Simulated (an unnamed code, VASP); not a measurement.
**Eu3Si: VASP beside the unnamed code**

```
Eu Si
1.0
     4.90721    0.00000    0.00000
     0.00000    4.90721    0.00000
     0.00000    0.00000    4.90721
Eu Si
3 1
Cartesian
  0.0000 2.4536 2.4536
  2.4536 2.4536 0.0000
  2.4536 0.0000 2.4536
  0.0000 0.0000 0.0000
```

Alike in both runs: task single point; functional PBE; k mesh 6 × 6 × 6; occupations gaussian, width 0.05 eV; collinear spin; Hubbard terms Eu f U = 6.0 eV.

```csv
,VASP,unnamed code
version,VASP 6.6.1,unnamed code
potentials or method,"VASP PAW PBE potentials, release 64 (Eu, Si), cutoff 520 eV","scalar-relativistic, plane waves, PAW"
valence electrons in the cell,55,55
```

VASP gave:

```
gap on the k mesh at the Fermi level (eV)                     : none
pressure (GPa)                                                : 1.6
net moment per atom (μB)                                      : 5.42
size of the moment on the site where the two differ most (μB) : 6.81
```

**Question.** Estimate the unnamed code's values.

**Answer.** gap on the k mesh at the Fermi level (eV): none; pressure (GPa): 1.7; net moment per atom (μB): 5.44; size of the moment on the site where the two differ most (μB): 7.09.

Site moments also hang on the region over which each program counts them. The programs project onto different local orbitals, so the same U acts differently, and such runs can settle in different states. A gap of «none» marks a metal or a gap that the smearing closes. The unnamed code's warnings: filled band counts differ across k points.

Neither program's run includes spin-orbit coupling. Noted on VASP's run: too few bands were computed for a metal, which may touch its energy and stress.

Run times:

- unnamed code: 19 s of wall time on 2 threads of an Arm Neoverse V2, started by `dft run input.yaml --threads 2 --pin off --max-ram 2662MiB --backend cpu --events-out ev --progress --plain --runs-dir out`.

Each run was timed once on a host shared with other jobs, which can slow it. A run may also have computed things that aren't shown. The unnamed code was a development build. These times show the scale of the cost.

A second look at the settings:

The output of the VASP run above holds a warning:

```
Your highest band is occupied at some k-points! Unless you are
performing a calculation for an insulator or semiconductor, without
unoccupied bands, you have included TOO FEW BANDS!! Please increase
the parameter NBANDS in file INCAR to ensure that the highest band
is unoccupied at all k-points. It is always recommended to include
a few unoccupied bands to accelerate the convergence of
molecular-dynamics runs (even for insulators or semiconductors),
since the presence of unoccupied bands improves wavefunction
prediction and helps to suppress 'band-crossings'.
```

With 40 bands the highest one wasn't always empty. A run without an empty band can't tell whether further states should be occupied, and if they should, its results are off.

So the calculation was run again with this line in the INCAR, all else as before:

```
NBANDS = 56
```

The warning no longer appears.

|  | first run | second run |
| --- | --- | --- |
| pressure (GPa) | 1.64 | 1.66 |
| size of the cell's net moment (μB) | 21.69 | 21.69 |

Here the values hardly move, which could only be known by checking.

Both runs used VASP 6.6.1, the later one in a build with local bug fixes.
